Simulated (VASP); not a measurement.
# MgCd5O6 (P4/mmm) in VASP: a series of runs, part 2 of 2

VASP 6.6.1. Earlier steps stand in the parts before.

### 4 Single point, PBE

The input, INCAR:

```
SYSTEM = MgCd5O6
  ALGO = Normal
  EDIFF = 1E-6
  ENCUT = 600
  GGA = PE
  GGA_COMPAT = .FALSE.
  ISIF = 2
  ISMEAR = 0
  LASPH = .TRUE.
  LCHARG = .FALSE.
  LREAL = .FALSE.
  LWAVE = .FALSE.
  NBANDS = 85
  NELM = 120
  PREC = Accurate
  SIGMA = 0.1
```

The input, KPOINTS:

```
k-points
0
G
  6 6 1
  0 0 0
```

The input, POSCAR:

```
MgCd5O6
1.0
    3.3277239943      0.0000000000      0.0000000000
    0.0000000000      3.3277239943      0.0000000000
    0.0000000000      0.0000000000     14.1252834946
Mg Cd O
1 5 6
Direct
    0.5000000000      0.5000000000      0.5000000000
    0.0000000000      0.0000000000      0.6604176680
    0.5000000000      0.5000000000      0.8279953009
    0.0000000000      0.0000000000      0.0000000000
    0.5000000000      0.5000000000      0.1720046991
    0.0000000000      0.0000000000      0.3395823320
    0.0000000000      0.0000000000      0.8288675883
    0.5000000000      0.5000000000      0.0000000000
    0.0000000000      0.0000000000      0.1711324117
    0.5000000000      0.5000000000      0.3477585297
    0.0000000000      0.0000000000      0.5000000000
    0.5000000000      0.5000000000      0.6522414703
```

Potentials or basis: VASP PAW PBE potentials, release 64 (Mg_sv, Cd_sv_GW, O).

Launch:

```bash
> cat potpaw_PBE.64/Mg_sv/POTCAR potpaw_PBE.64/Cd_sv_GW/POTCAR potpaw_PBE.64/O/POTCAR > POTCAR
> mpirun -np 1 vasp_std > vasp.out
```

OUTCAR:

```text
SYSTEM = MgCd5O6
   EDIFF = 1E-6
   ENCUT = 600
   GGA = PE
   ISIF = 2
   ISMEAR = 0
   LASPH = .TRUE.
   LREAL = .FALSE.
   NELM = 120
   PREC = Accurate

 ion  position               nearest neighbor table
   1  0.500  0.500  0.500-
   2  0.000  0.000  0.660-  11 2.27
   3  0.500  0.500  0.828-
   4  0.000  0.000  0.000-
   5  0.500  0.500  0.172-
   6  0.000  0.000  0.340-  11 2.27
   7  0.000  0.000  0.829-
   8  0.500  0.500  0.000-
   9  0.000  0.000  0.171-
  10  0.500  0.500  0.348-
  11  0.000  0.000  0.500-   2 2.27   6 2.27
  12  0.500  0.500  0.652-

  LATTYP: Found a simple tetragonal cell.
 ALAT       =     3.3277239943
 C/A-ratio  =     4.2447280841

  Lattice vectors:

 A1 = (   3.3277239943,   0.0000000000,   0.0000000000)
 A2 = (   0.0000000000,   3.3277239943,   0.0000000000)
 A3 = (   0.0000000000,   0.0000000000,  14.1252834946)

Analysis of symmetry for initial positions (statically):
=====================================================================
 Subroutine PRICEL returns:
 Original cell was already a primitive cell.

 Routine SETGRP: Setting up the symmetry group for a
 simple tetragonal supercell.

 Subroutine GETGRP returns: Found 16 space group operations
 (whereof 16 operations were pure point group operations)
 out of a pool of 16 trial point group operations.

The static configuration has the point symmetry D_4h.

Analysis of symmetry for dynamics (positions and initial velocities):
=====================================================================
 Subroutine PRICEL returns:
 Original cell was already a primitive cell.

 Routine SETGRP: Setting up the symmetry group for a
[... 135 lines left out ...]
   LORBIT       =      0    0 simple, 1 ext, 2 COOP (PROOUT), +10 PAW based schemes
   GGA     = PE    functional components
   LHFCALC =     F    Hartree Fock is set to
   AEXX    =    0.0000 exact exchange contribution
   IVDW    =     0    specifies the selected vdW correction
   LEPSILON=     F    determine dielectric tensor
   LRPA    =     F    only Hartree local field effects (RPA)
 non-spin polarized calculation
 Gauss-broadening in eV      SIGMA  =   0.10
  energy-cutoff  :      600.00
  volume of cell :      156.42
 maximum number of plane-waves:      5247
 NGX is ok and might be reduce to    28
   NGX = 13   NGY = 13   NGZ = 57

 number of electron     146.0000024 magnetization

 Free energy of the ion-electron system (eV)
  ---------------------------------------------------
  ext. energy  EPLUGINS =         0.00000000
  ---------------------------------------------------
  free energy    TOTEN  =       -50.51460240 eV

  energy without entropy =      -50.50794466  energy(sigma->0) =      -50.51127353

 E-fermi :   4.4477     XC(G=0): -11.5449

 val. band max:        4.3832248564   @ k =   0.5000   0.0000   0.0000
 cond. band min:       5.5416277153   @ k =   0.1667   0.0000   0.0000
 fundamental gap:      1.1584028589
 Fermi energy:         4.4476677090

 k-point     1 :       0.0000    0.0000    0.0000
  band No.  band energies     occupation
      1     -96.3144      2.00000
      2     -96.3144      2.00000
      3     -96.2096      2.00000
      4     -95.9472      2.00000
      5     -95.9472      2.00000
      6     -69.4127      2.00000
[... 869 lines left out ...]
     84      13.2299      0.00000
     85      13.2385      0.00000

------------------------ aborting loop because EDIFF is reached ----------------------------------------

  FORCE on cell =-STRESS in cart. coord.  units (eV):
  Direction    XX          YY          ZZ          XY          YZ          ZX
  --------------------------------------------------------------------------------------
  -------------------------------------------------------------------------------------
  Total       -0.7026999     -0.7026999     -0.7254295      0.0000000      0.0000000      0.0000000
  in kB       -7.1976169     -7.1976169     -7.4304314      0.0000000      0.0000000      0.0000000
  external PRESSURE =      -7.2752217 kB  Pullay stress =       0.0000000 kB

 VOLUME and BASIS-vectors are now :
 -----------------------------------------------------------------------------
  energy-cutoff  :      600.00
  volume of cell :      156.42
      direct lattice vectors                 reciprocal lattice vectors
     3.327723994  0.000000000  0.000000000     0.300505691  0.000000000  0.000000000
     0.000000000  3.327723994  0.000000000     0.000000000  0.300505691  0.000000000
     0.000000000  0.000000000 14.125283495     0.000000000  0.000000000  0.070795039

 POSITION                                       TOTAL-FORCE (eV/Angst)
 -----------------------------------------------------------------------------------
      1.66386      1.66386      7.06264         0.000000      0.000000      0.000000
      0.00000      0.00000      9.32859         0.000000      0.000000     -0.010525
      1.66386      1.66386     11.69567         0.000000     -0.000000     -0.001084
      0.00000      0.00000      0.00000         0.000000      0.000000      0.000000
      1.66386      1.66386      2.42962        -0.000000     -0.000000      0.001084
      0.00000      0.00000      4.79670        -0.000000      0.000000      0.010525
      0.00000      0.00000     11.70799        -0.000000      0.000000      0.001526
      1.66386      1.66386      0.00000         0.000000      0.000000      0.000000
      0.00000      0.00000      2.41729         0.000000      0.000000     -0.001526
      1.66386      1.66386      4.91219         0.000000     -0.000000     -0.025429
      0.00000      0.00000      7.06264         0.000000      0.000000      0.000000
      1.66386      1.66386      9.21310        -0.000000      0.000000      0.025429
 -----------------------------------------------------------------------------------
    total drift:                                0.000000      0.000000      0.000000

  FREE ENERGIE OF THE ION-ELECTRON SYSTEM (eV)
  ---------------------------------------------------
  free  energy   TOTEN  =       -50.5146023954 eV

  energy  without entropy=      -50.5079446577  energy(sigma->0) =      -50.51127353
```

OSZICAR:

```text
N       E                     dE             d eps       ncg     rms          rms(c)
DAV:   1     0.421827269933E+04    0.42183E+04   -0.86436E+04  1772   0.269E+03
DAV:   2     0.555061238280E+03   -0.36632E+04   -0.35660E+04  1700   0.103E+03
DAV:   3     0.477780629579E+01   -0.55028E+03   -0.52182E+03  2573   0.484E+02
DAV:   4    -0.578315264768E+02   -0.62609E+02   -0.61351E+02  2792   0.189E+02
DAV:   5    -0.613325070422E+02   -0.35010E+01   -0.34714E+01  3048   0.414E+01    0.337E+01
DAV:   6    -0.506709716592E+02    0.10662E+02   -0.48767E+01  3131   0.721E+01    0.353E+01
DAV:   7    -0.507958932989E+02   -0.12492E+00   -0.54453E+00  2584   0.139E+01    0.268E+01
DAV:   8    -0.510578416702E+02   -0.26195E+00   -0.51486E+00  2464   0.185E+01    0.524E+00
DAV:   9    -0.505618678670E+02    0.49597E+00   -0.91896E-01  2808   0.912E+00    0.238E+00
DAV:  10    -0.505185666364E+02    0.43301E-01   -0.30851E-01  2547   0.401E+00    0.815E-01
DAV:  11    -0.505172976671E+02    0.12690E-02   -0.18396E-02  2784   0.986E-01    0.518E-01
DAV:  12    -0.505151180711E+02    0.21796E-02   -0.43946E-03  2510   0.658E-01    0.291E-01
DAV:  13    -0.505146495900E+02    0.46848E-03   -0.20326E-03  2680   0.387E-01    0.952E-02
DAV:  14    -0.505146020321E+02    0.47558E-04   -0.27990E-04  2696   0.980E-02    0.367E-02
DAV:  15    -0.505146061187E+02   -0.40866E-05   -0.22224E-05  2344   0.479E-02    0.236E-02
DAV:  16    -0.505146024185E+02    0.37003E-05   -0.96686E-06  2080   0.342E-02    0.431E-03
DAV:  17    -0.505146023954E+02    0.23068E-07   -0.99710E-07  1232   0.110E-02
   1 F= -.50514602E+02 E0= -.50511274E+02  d E =-.665774E-02
```

stdout:

```text
POSCAR found type information on POSCAR MgCdO
 POSCAR found :  3 types and      12 ions
 scaLAPACK will be used
 LDA part: xc-table for (Slater+PW92), standard interpolation
 POSCAR, INCAR and KPOINTS ok, starting setup
 FFT: planning ... GRIDC
 FFT: planning ... GRID_SOFT
 FFT: planning ... GRID
 WAVECAR not read
 entering main loop
```

Wall time 3.8 min (1 thread of AMD EPYC 9R45 (Zen 5), shared host); peak memory 0.35 GiB.

What came out:

| Quantity | Value |
| --- | --- |
| Free energy | -50.5146 eV |
| Pressure | -0.7 GPa |
| Largest force | 0.025 eV/Å |
| Band gap on the k mesh | zero (band 73 reaches 4.38 eV, above the bottom of band 74 at 4.15 eV) |

Forces on the atoms (eV/Å):
```
Mg   0.000  0.000  0.000
Cd   0.000  0.000 -0.011
Cd   0.000  0.000 -0.001
Cd   0.000  0.000  0.000
Cd   0.000  0.000  0.001
Cd   0.000  0.000  0.011
O    0.000  0.000  0.002
O    0.000  0.000  0.000
O    0.000  0.000 -0.002
O    0.000  0.000 -0.025
O    0.000  0.000  0.000
O    0.000  0.000  0.025
```

Caveat: the k points lie up to 0.44 Å⁻¹ apart; the cutoff is under 1.25 times the usual one of these potentials, so pressure, stress and relaxed cells hold a basis-set (Pulay) error.

### 5 Overview

```tsv
potentials or basis	cell	cutoff (eV)	second run	gap on the mesh (eV)	pressure (GPa)	largest force (eV/Å)
VASP PAW PBE potentials, release 64 (Mg, Cd, O)	a = 3.328, b = 3.328, c = 14.125 Å, 12 atoms	520	-	none	1.0	0.03
VASP PAW PBE potentials, release 64 (Mg, Cd, O)	a = 3.560, b = 3.560, c = 15.102 Å, 12 atoms	520	-	none	-15.6	0.48
VASP PAW PBE potentials, release 64 (Mg_sv, Cd_sv_GW, O)	a = 3.328, b = 3.328, c = 14.125 Å, 12 atoms	600	valence_matched	none	-0.7	0.03
```

Alike in all rows: task single point; level PBE; no spin polarisation; k mesh 6 × 6 × 1; smearing gaussian 0.1 eV.

Caveats: all runs use coarse meshes; the cutoff is under 1.25 times the usual one of these potentials, so pressure, stress and relaxed cells hold a basis-set (Pulay) error (some runs).

Absolute energies hang on the potentials; compare differences alone.

The «fundamental gap» in VASP's log is the distance between the sampled levels on either side of the Fermi energy, which even a metal has on a finite mesh.

A closer look at the VASP input:

There is a fault in the input of one of the VASP runs behind these results (MgCd5O6, PBE, 6×6×1 mesh, Mg_sv Cd_sv_GW). ENCUT = 600 eV leaves little margin over the default cutoff (ENMAX) of the Mg_sv potential. An incomplete basis shows most in the stress, where it acts as a false pressure (Pulay stress), and so also in a relaxed cell. The usual choice for stresses is about 1.3 times the largest ENMAX.

So the calculation was run again with this line in the INCAR, all else as before:

```
ENCUT = 650
```

|  | first run | second run |
| --- | --- | --- |
| pressure (GPa) | -0.73 | -0.34 |
| largest force on an atom (eV/Å) | 0.025 | 0.022 |

With the change the pressure rises by 0.39 GPa. As far as this setting goes, the second run's values are the better ones. The other settings and the input cell are as before, and weren't tested.

Both runs used VASP 6.6.1, the later one in a build with local bug fixes that don't change this comparison. The second took 6.0 min on one core of an Intel Xeon Platinum 8375C, on a shared host.
